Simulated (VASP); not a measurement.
# GW on WSe2: a test of the settings, part 2 of 2

How far does the GW correction to the gap of WSe2 depend on the settings? The starting structure is a measured crystal structure from the Crystallography Open Database. The atoms were first relaxed with LDA in that cell, in a run that isn't shown, and the relaxed structure is the one below.

VASP 6.6.1.

Results so far: G0W0 (response cutoff 100 eV, 6×6×1 mesh) 1.43 eV; G0W0 (response cutoff 160 eV, 6×6×1 mesh) 1.48 eV.

The database entry behind the starting cell differs from later determinations by our own check (a about 0.2 % long), so it need not match the best structure at ambient conditions.

### 4. GW0 with iterated eigenvalues (response cutoff 160 eV, 6×6×1 mesh)

Level of this step: evGW0 on LDA; plane waves and PAW (W_sv_GW, Se_GW) (VASP).

It reads the orbitals and their derivatives (WAVECAR and WAVEDER) of a run with the empty bands, which follows a ground-state run; neither is shown.

The input, INCAR:

```
SYSTEM = WSe2
PREC = Accurate
ENCUT = 340
ISMEAR = 0
SIGMA = 0.01
LREAL = .FALSE.
GGA = CA
NBANDS = 560
LASPH = .TRUE.
ALGO = EVGW0
NELMGW = 4
ENCUTGW = 160
NOMEGA = 40
PRECFOCK = Fast
NBANDSGW = 48
LWAVE = .FALSE.
LCHARG = .FALSE.
```

The input, POSCAR:

```
WSe2
1.0
    3.2900000000      0.0000000000      0.0000000000
   -1.6450000000      2.8492235785      0.0000000000
    0.0000000000      0.0000000000     12.9700000000
W Se
2 4
Direct
    0.6666666667      0.3333333333      0.7500000000
    0.3333333333      0.6666666667      0.2500000000
    0.6666666667      0.3333333333      0.3775150786
    0.3333333333      0.6666666667      0.8775150786
    0.6666666667      0.3333333333      0.1224849214
    0.3333333333      0.6666666667      0.6224849214
```

The input, KPOINTS:

```
Automatic mesh
0
Gamma
6 6 1
0 0 0
```

The projector-augmented-wave data sets are W_sv_GW and Se_GW (LDA family, release 64).

Command:

```console
> mpirun -np 16 vasp_std
```

What it wrote:

```text
[banner, memory and clock lines left out]
running   16 mpi-ranks, on    1 nodes
[...]
[... a notice as in an earlier step ...]

 [... a notice as in an earlier step ...]

 LDA part: xc-table for (Slater(with rela. corr.)+CA(PZ))
 , standard interpolation
 found WAVECAR, reading the header
 POSCAR, INCAR and KPOINTS ok, starting setup
[...]
reading WAVECAR
 the WAVECAR file was read successfully
 initial charge from wavefunction
 available memory per node:     16.31 GB, setting MAXMEM to     16701

 The Fermi energy was updated, please check that it is located mid-gap
 values below the HOMO (VB) or above the LUMO (CB) will cause erroneous energies
 E-fermi :   7.0190

 calculate exact exchange contribution
 the WAVEDER file was read successfully
 [... a notice as in an earlier step ...]

energies w=
    0.000    0.000    1.336    0.000    2.664    0.000    3.976    0.000
    5.268    0.000    6.534    0.000    7.773    0.000    8.983    0.000
[...]
total number of BLAS operations      10348.37 Gflops
NQ=   3    0.3333    0.0000    0.0000,
|.........|.........|.........|.........|.........|.........|.........|.........
[... 15 lines left out ...]
|.........|.........|.........|.........|.........|.........|.........|.........
 performed      15703000 updates of chi_q(r,r)
 total number of BLAS operations      39394.45 Gflops
 resolving degeneracies of screened two electron integrals

 calculate QP shifts <psi_nk| G(iteration)W_0 |psi_nk>: iteration 4
 entering main loop
```

It took 7.9 min on 16 MPI ranks of Intel Xeon 6975P-C (Granite Rapids), shared host; peak memory 7.5 GiB; 2.1 h of CPU time.

Parts of OUTCAR (step 4):

```text
 QP shifts <psi_nk| G(iteration)W_0 |psi_nk>: iteration 2
 k-point   1 :       0.0000    0.0000    0.0000
  band No. old QP-enery  QP-energies   sigma(KS)   T+V_ion+V_H  V^pw_x(r,r')   Z            occupation Imag(sigma)
    ...
     23       4.6885       4.6535     -15.3318      19.9758     -16.3691       0.7854       2.0000       0.2976
     24       5.2676       5.2597     -14.2105      19.4680     -15.0111       0.7834       2.0000       0.2804
     25       4.9770       4.9121     -13.4473      18.3425     -14.8869       0.7928       2.0000       0.3347
     26       6.4829       6.4855     -15.1685      21.6547     -15.4256       0.7812       2.0000       0.1891
     27       9.7088       9.7765     -13.7061      23.5007      -9.7566       0.7892       0.0000      -0.3815
     28       9.7088       9.7765     -13.7061      23.5007      -9.7566       0.7892       0.0000      -0.3815
     29       9.7463       9.8140     -13.6235      23.4555      -9.6465       0.7902       0.0000      -0.3851
     30       9.7463       9.8140     -13.6235      23.4555      -9.6465       0.7902       0.0000      -0.3851
    ...

 QP shifts <psi_nk| G(iteration)W_0 |psi_nk>: iteration 3
 k-point   1 :       0.0000    0.0000    0.0000
  band No. old QP-enery  QP-energies   sigma(KS)   T+V_ion+V_H  V^pw_x(r,r')   Z            occupation Imag(sigma)
    ...
     23       4.6535       4.6474     -15.3300      19.9758     -16.3691       0.7859       2.0000       0.2977
     24       5.2597       5.2588     -14.2095      19.4680     -15.0111       0.7841       2.0000       0.2807
     25       4.9121       4.9029     -13.4421      18.3425     -14.8869       0.7930       2.0000       0.3357
     26       6.4855       6.4854     -15.1693      21.6547     -15.4256       0.7815       2.0000       0.1893
     27       9.7765       9.7845     -13.7140      23.5007      -9.7566       0.7897       0.0000      -0.3819
     28       9.7765       9.7845     -13.7140      23.5007      -9.7566       0.7897       0.0000      -0.3819
     29       9.8140       9.8220     -13.6314      23.4555      -9.6465       0.7904       0.0000      -0.3855
     30       9.8140       9.8220     -13.6314      23.4555      -9.6465       0.7904       0.0000      -0.3855
    ...

 QP shifts <psi_nk| G(iteration)W_0 |psi_nk>: iteration 4
 k-point   1 :       0.0000    0.0000    0.0000
  band No. old QP-enery  QP-energies   sigma(KS)   T+V_ion+V_H  V^pw_x(r,r')   Z            occupation Imag(sigma)
    ...
     23       4.6474       4.6462     -15.3300      19.9758     -16.3691       0.7860       2.0000       0.2978
     24       5.2588       5.2584     -14.2097      19.4680     -15.0111       0.7841       2.0000       0.2807
     25       4.9029       4.9014     -13.4416      18.3425     -14.8869       0.7930       2.0000       0.3358
     26       6.4854       6.4851     -15.1697      21.6547     -15.4256       0.7817       2.0000       0.1894
     27       9.7845       9.7853     -13.7151      23.5007      -9.7566       0.7898       0.0000      -0.3819
     28       9.7845       9.7853     -13.7151      23.5007      -9.7566       0.7898       0.0000      -0.3819
     29       9.8220       9.8228     -13.6325      23.4555      -9.6465       0.7905       0.0000      -0.3855
     30       9.8220       9.8228     -13.6325      23.4555      -9.6465       0.7905       0.0000      -0.3855
    ...

[... 3 parts as in an earlier step ...]

[... 1 further part left out ...]
[key lines of the parts left out:]
E-fermi :   7.0190
```

GW0 with iterated eigenvalues (response cutoff 160 eV, 6×6×1 mesh): the quasiparticle gap on this mesh is 1.539 eV, +0.612 eV from the LDA gap on the same points, with 560 bands.

### 5. G0W0 (response cutoff 100 eV, 6×6×2 mesh)

It reads the orbitals and their derivatives (WAVECAR and WAVEDER) of a run with the empty bands, which follows a ground-state run; neither is shown.

INCAR, as its differences from that of step 4:

```diff
@@ -7,7 +7,7 @@
 GGA = CA
-NBANDS = 560
+NBANDS = 288
 LASPH = .TRUE.
 ALGO = EVGW0
-NELMGW = 4
-ENCUTGW = 160
+NELMGW = 1
+ENCUTGW = 100
 NOMEGA = 40
```

POSCAR is that of step 4.

The input, KPOINTS:

```
Automatic mesh
0
Gamma
6 6 2
0 0 0
```

Command:

```console
> mpirun -np 16 vasp_std
```

What it wrote:

```text
[banner, memory and clock lines left out]
running   16 mpi-ranks, on    1 nodes
[...]
[... a notice as in an earlier step ...]

 [... a notice as in an earlier step ...]

 LDA part: xc-table for (Slater(with rela. corr.)+CA(PZ))
 , standard interpolation
 found WAVECAR, reading the header
 POSCAR, INCAR and KPOINTS ok, starting setup
[...]
reading WAVECAR
 the WAVECAR file was read successfully
 initial charge from wavefunction
 available memory per node:     18.17 GB, setting MAXMEM to     18607

 The Fermi energy was updated, please check that it is located mid-gap
 values below the HOMO (VB) or above the LUMO (CB) will cause erroneous energies
 E-fermi :   7.0171

 calculate exact exchange contribution
 the WAVEDER file was read successfully
 [... a notice as in an earlier step ...]

energies w=
    0.000    0.000    1.336    0.000    2.663    0.000    3.976    0.000
    5.267    0.000    6.533    0.000    7.772    0.000    8.982    0.000
[...]
total number of BLAS operations      12248.15 Gflops
NQ=  10    0.3333    0.0000    0.5000,
|.........|.........|.........|.........|.........|.........|.........|.........
[... 9 lines left out ...]
 total number of BLAS operations      16625.11 Gflops
NQ=  13    0.3333    0.1667    0.5000,
|.........|.........|.........|.........|.........|.........|.........|.........
 performed      29996000 updates of chi_q(r,r)
 total number of BLAS operations      18409.87 Gflops
NQ=  14    0.3333    0.3333    0.5000,
|.........|.........|.........|.........|.........|.........|.........|.........
 performed      31640000 updates of chi_q(r,r)
 total number of BLAS operations      19412.02 Gflops
 resolving degeneracies of screened two electron integrals

 calculate QP shifts <psi_nk| G(iteration)W_0 |psi_nk>: iteration 1
 entering main loop
```

It took 2.7 min on 16 MPI ranks; peak memory 4.9 GiB; 43 min of CPU time.

From OUTCAR (step 5):

```text
 QP shifts <psi_nk| G(iteration)W_0 |psi_nk>: iteration 1
 for sc-GW calculations column KS-energies equals QP-energies in previous step
 and V_xc(KS)=  KS-energies - (<T + V_ion + V_H > + <T+V_H+V_ion>^1  + <V_x>^1)
 k-point   1 :       0.0000    0.0000    0.0000
  band No.  KS-energies  QP-energies   sigma(KS)   V_xc(KS)     V^pw_x(r,r')   Z            occupation Imag(sigma)
    ...
     23       4.9198       4.9223     -15.0465     -15.0497     -16.3389       0.7829       2.0000       0.2945
     24       5.4243       5.4454     -14.0188     -14.0459     -15.0028       0.7804       2.0000       0.2730
     25       5.4940       5.2141     -13.1962     -12.8425     -14.7790       0.7914       2.0000       0.3075
     26       6.5528       6.7006     -14.9105     -15.1005     -15.4397       0.7775       2.0000       0.1834
     27       9.1468       9.9481     -13.3328     -14.3499      -9.7426       0.7879       0.0000      -0.3748
     28       9.1468       9.9481     -13.3328     -14.3499      -9.7426       0.7879       0.0000      -0.3748
     29       9.1911       9.9849     -13.2533     -14.2603      -9.6414       0.7883       0.0000      -0.3781
     30       9.1911       9.9849     -13.2533     -14.2603      -9.6414       0.7883       0.0000      -0.3781
    ...

[... 1 part as in an earlier step ...]

[... 2 further parts left out ...]
[key lines of the parts left out:]
E-fermi :   7.0171
```

G0W0 (response cutoff 100 eV, 6×6×2 mesh): the quasiparticle gap on this mesh is 1.445 eV, +0.517 eV from the LDA gap on the same points, with 288 bands.

### 6. G0W0 (response cutoff 100 eV, 6×6×1 mesh, 6 empty bands)

It reads the orbitals and their derivatives (WAVECAR and WAVEDER) of a run with the empty bands, which follows a ground-state run; neither is shown.

INCAR, as its differences from that of step 5:

```diff
@@ -7,3 +7,3 @@
 GGA = CA
-NBANDS = 288
+NBANDS = 32
 LASPH = .TRUE.
@@ -14,3 +14,3 @@
 PRECFOCK = Fast
-NBANDSGW = 48
+NBANDSGW = 32
 LWAVE = .FALSE.
```

POSCAR is that of step 5.

The input, KPOINTS:

```
Automatic mesh
0
Gamma
6 6 1
0 0 0
```

Command:

```console
> mpirun -np 16 vasp_std
```

What it wrote:

```text
[banner, memory and clock lines left out]
running   16 mpi-ranks, on    1 nodes
[...]
[... a notice as in an earlier step ...]

 [... a notice as in an earlier step ...]

 LDA part: xc-table for (Slater(with rela. corr.)+CA(PZ))
 , standard interpolation
 found WAVECAR, reading the header
 POSCAR, INCAR and KPOINTS ok, starting setup
[...]
reading WAVECAR
 the WAVECAR file was read successfully
 initial charge from wavefunction
 available memory per node:     13.11 GB, setting MAXMEM to     13425

 The Fermi energy was updated, please check that it is located mid-gap
 values below the HOMO (VB) or above the LUMO (CB) will cause erroneous energies
 E-fermi :   7.0190

 calculate exact exchange contribution
 the WAVEDER file was read successfully
 [... a notice as in an earlier step ...]

energies w=
    0.000    0.000    1.336    0.000    2.664    0.000    3.976    0.000
    5.267    0.000    6.533    0.000    7.772    0.000    8.983    0.000
[...]
total number of BLAS operations         63.23 Gflops
NQ=   3    0.3333    0.0000    0.0000,
|.........|.........|.........|.........|.........|.........|.........|.........
 performed        169000 updates of chi_q(r,r)
 total number of BLAS operations        106.24 Gflops
NQ=   4    0.5000    0.0000    0.0000,
|.........|.........|.........|.........|.........|.........|.........|.........
 performed        215000 updates of chi_q(r,r)
 total number of BLAS operations        133.90 Gflops
NQ=   5    0.1667    0.1667    0.0000,
|.........|.........|.........|.........|.........|.........|.........|.........
 performed        287000 updates of chi_q(r,r)
 total number of BLAS operations        177.23 Gflops
NQ=   6    0.3333    0.1667    0.0000,
|.........|.........|.........|.........|.........|.........|.........|.........
 performed        371000 updates of chi_q(r,r)
 total number of BLAS operations        228.25 Gflops
NQ=   7    0.3333    0.3333    0.0000,
|.........|.........|.........|.........|.........|.........|.........|.........
 performed        406000 updates of chi_q(r,r)
 total number of BLAS operations        249.60 Gflops
 resolving degeneracies of screened two electron integrals

 calculate QP shifts <psi_nk| G(iteration)W_0 |psi_nk>: iteration 1
 entering main loop
```

Run time: 17 s. Hardware: 16 MPI ranks; peak memory 3.4 GiB.

OUTCAR, selected parts (step 6):

```text
 QP shifts <psi_nk| G(iteration)W_0 |psi_nk>: iteration 1
 for sc-GW calculations column KS-energies equals QP-energies in previous step
 and V_xc(KS)=  KS-energies - (<T + V_ion + V_H > + <T+V_H+V_ion>^1  + <V_x>^1)
 k-point   1 :       0.0000    0.0000    0.0000
  band No.  KS-energies  QP-energies   sigma(KS)   V_xc(KS)     V^pw_x(r,r')   Z            occupation Imag(sigma)
    ...
     23       4.9238       6.0012     -13.6888     -15.0520     -16.3691       0.7904       2.0000       0.5028
     24       5.4254       6.3934     -12.7831     -14.0427     -15.0111       0.7686       2.0000       0.4548
     25       5.4991       5.9644     -12.2710     -12.8434     -14.8869       0.8127       2.0000       0.4946
     26       6.5553       7.7431     -13.5604     -15.0994     -15.4256       0.7718       2.0000       0.3204
     27       9.1512      12.0968     -10.8131     -14.3495      -9.7566       0.8330       0.0000      -0.2942
     28       9.1512      12.0968     -10.8131     -14.3495      -9.7566       0.8330       0.0000      -0.2942
     29       9.1956      12.1513     -10.7211     -14.2599      -9.6465       0.8352       0.0000      -0.3007
     30       9.1956      12.1513     -10.7211     -14.2599      -9.6465       0.8352       0.0000      -0.3007
    ...

[... 1 part as in an earlier step ...]

[... 2 further parts left out ...]
[key lines of the parts left out:]
E-fermi :   7.0190
```

G0W0 (response cutoff 100 eV, 6×6×1 mesh, 6 empty bands): the quasiparticle gap on this mesh is 1.800 eV, +0.873 eV from the LDA gap on the same points, with 32 bands.

### 7. The runs compared

```
                                                               run  LDA gap on the mesh (eV)  GW gap (eV)  correction (eV)  bands
                         G0W0 (response cutoff 100 eV, 6×6×1 mesh)                     0.927        1.435            0.507    288
                         G0W0 (response cutoff 160 eV, 6×6×1 mesh)                     0.927        1.477             0.55    560
GW0 with iterated eigenvalues (response cutoff 160 eV, 6×6×1 mesh)                     0.927        1.539            0.612    560
                         G0W0 (response cutoff 100 eV, 6×6×2 mesh)                     0.929        1.445            0.517    288
          G0W0 (response cutoff 100 eV, 6×6×1 mesh, 6 empty bands)                     0.927          1.8            0.873     32
```

### 8. Results

| Property | Result |
| --- | --- |
| gap, G0W0 (response cutoff 100 eV, 6×6×1 mesh) | 1.435 eV |
| gap, G0W0 (response cutoff 160 eV, 6×6×1 mesh) | 1.477 eV |
| gap, GW0 with iterated eigenvalues (response cutoff 160 eV, 6×6×1 mesh) | 1.539 eV |
| gap, G0W0 (response cutoff 100 eV, 6×6×2 mesh) | 1.445 eV |
| gap, G0W0 (response cutoff 100 eV, 6×6×1 mesh, 6 empty bands) | 1.800 eV |

**Reading.** The correction to the LDA gap of WSe2 is +0.507 eV at a response cutoff of 100 eV, +0.550 eV at a response cutoff of 160 eV. The number of bands rises with the cutoff. On a 6×6×2 mesh in place of 6×6×1 the correction is +0.517 eV against +0.507 eV. Iterating the eigenvalues in G raises the gap by +0.062 eV. With 6 empty bands alone, a slip made on purpose, the correction is +0.873 eV against +0.507 eV. Errors of the two band edges can cancel in a gap, so a value close to the better runs would prove nothing. VASP warns in its log that the frequency grid doesn't suit these quasiparticle energies and asks for more k-points, so these gaps are no firm results. Spin-orbit coupling is left out, which with elements this heavy can change the gap by tenths of an eV or more. From a response cutoff of 100 to 160 eV the correction still moves by +0.042 eV, so cutoff and bands aren't shown to be converged. The LDA gap along the bands, from another run on this structure, is 0.918 eV. On the 6×6×1 mesh it is 0.927 eV, so this mesh comes close to the edges. On the 6×6×2 mesh it is 0.929 eV, so this mesh comes close to the edges. Further runs on this material are not shown.

### Going back to the frequency grid

Before these numbers are used, one warning in the log of the run of step 4 needs an answer:

```text
 -----------------------------------------------------------------------------
|                                                                             |
|           W    W    AA    RRRRR   N    N  II  N    N   GGGG   !!!           |
|           W    W   A  A   R    R  NN   N  II  NN   N  G    G  !!!           |
|           W    W  A    A  R    R  N N  N  II  N N  N  G       !!!           |
|           W WW W  AAAAAA  RRRRR   N  N N  II  N  N N  G  GGG   !            |
|           WW  WW  A    A  R   R   N   NN  II  N   NN  G    G                |
|           W    W  A    A  R    R  N    N  II  N    N   GGGG   !!!           |
|                                                                             |
|     Automatic setting of frequency mesh for GW failed. Frequency mesh       |
|     properly not suitable for determining QP energies. Consider             |
|     increasing number of kpoints.                                           |
|                                                                             |
 -----------------------------------------------------------------------------
```

With NOMEGA = 40 and the range left to VASP, the grid reaches 415 eV, and near 10 eV its points lie 1.18 eV apart. Its first step, 1.34 eV, is too large beside a starting gap of 0.93 eV. The warning suggests more k points, but the grid itself can be refined on the same mesh. A coarse grid also brings a wide broadening, because the default CSHIFT goes as OMEGAMAX/NOMEGA, and that shifts the quasiparticle levels.

The rerun takes more frequencies, sets the end of the grid's dense part (OMEGAMAX), and fixes CSHIFT so that grid and broadening can be tested one at a time. After a fresh ground state and empty bands, the GW step runs with these changes:

```diff
-NOMEGA = 40
+NOMEGA = 384
+MAXMEM = 1400
+OMEGAMAX = 30
+CSHIFT = 0.2
```

MAXMEM only caps each rank's memory. Started by `mpirun -np 16 vasp_std`, it gives these band edges in OUTCAR:

```text
 k-point   1 :       0.0000    0.0000    0.0000
  band No. old QP-enery  QP-energies   sigma(KS)   T+V_ion+V_H  V^pw_x(r,r')   Z            occupation Imag(sigma)
    ...
     26       6.5451       6.5449     -15.1099      21.6547     -15.4256       0.7541       2.0000       0.0143
    ...
 k-point   5 :       0.1667    0.1667    0.0000
  band No. old QP-enery  QP-energies   sigma(KS)   T+V_ion+V_H  V^pw_x(r,r')   Z            occupation Imag(sigma)
    ...
     27       7.8535       7.8542     -13.2439      21.0983      -9.4981       0.7647       0.0000      -0.0395
```

All runs of the test:

| run | NOMEGA | OMEGAMAX (eV) | CSHIFT (eV) | spacing near 10 eV (eV) | grid warning | gap (eV) | wall time |
| --- | --- | --- | --- | --- | --- | --- | --- |
| first run | 40 | default | default | 1.18 | yes | 1.539 | 7.9 min |
| the same again | 40 | default | default | 1.18 | yes | 1.539 | 17 min |
| test | 192 | 30 | 0.4 | 0.31 | no | 1.324 | 23 min |
| test | 192 | 30 | 0.2 | 0.31 | no | 1.315 | 23 min |
| rerun | 384 | 30 | 0.2 | 0.15 | no | 1.309 | 33 min |

Doubling the grid from 192 to 384 points moves the gap by 6 meV, and the warning is gone. Halving the broadening from 0.4 to 0.2 eV moves it by 9 meV. So the frequency integration is now good to about 0.02 eV. The first run was on 16 MPI ranks of Intel Xeon 6975P-C (Granite Rapids), shared host. The new runs used another build of VASP 6.6.1, on 16 MPI ranks of AMD EPYC (Zen 4) in a virtual machine, shared host.

Each of these GW runs was repeated in this way:

| run | first gap (eV) | rerun (eV) | change (eV) | direct gap (eV) | NOMEGA | last doubling (eV) | wall time, on various hosts |
| --- | --- | --- | --- | --- | --- | --- | --- |
| G0W0 on LDA, 32 bands, ENCUTGW 100 eV, 6×6×1 mesh (step 6) | 1.800 | 1.481 | -0.319 | 2.405 → 2.086 | 40 → 768 | -0.008 | 17 s (16 ranks) → 17 min (8 ranks) |
| G0W0 on LDA, 288 bands, ENCUTGW 100 eV, 6×6×1 mesh | 1.435 | 1.219 | -0.216 | 2.088 → 1.878 | 40 → 384 | -0.002 | 82 s (16 ranks) → 2.1 min (8 ranks) |
| G0W0 on LDA, 560 bands, ENCUTGW 160 eV, 6×6×1 mesh | 1.477 | 1.262 | -0.215 | 2.088 → 1.880 | 40 → 384 | -0.002 | 3 min (16 ranks) → 11 min (16 ranks) |
| evGW0 on LDA, 560 bands, ENCUTGW 160 eV, 6×6×1 mesh (step 4) | 1.539 | 1.309 | -0.230 | 2.155 → 1.938 | 40 → 384 | -0.006 | 7.9 min (16 ranks) → 33 min (16 ranks) |
| G0W0 on LDA, 288 bands, ENCUTGW 100 eV, 6×6×2 mesh (step 5) | 1.445 | 1.228 | -0.217 | 2.105 → 1.890 | 40 → 384 | -0.001 | 2.7 min (16 ranks) → 11 min (8 ranks) |

The coarse grids put every gap too high, by 0.22 to 0.32 eV. The reruns' values replace them. The error isn't the same in every run: differences between these gaps change by up to 0.10 eV, so comparisons between the runs should be read from the reruns too. Anything else that rests on VASP's first quasiparticle levels still carries the first grid's error. The reruns keep the bands, response cutoff and k mesh of the first, so they say nothing about convergence in those.

[Lines on the potential files, build, host, timing and source positions are cut from VASP's logs without a mark.]

[Logs are printed without paths, hosts, clocks, repeated set-up lines and the standing remarks that a program may print on its own settings, such as how far it seeks lower states.]

[Hosts, paths, dates, database ids (printed as entryN), source tags and the programs' standing remarks are cut or masked in the printed files.]
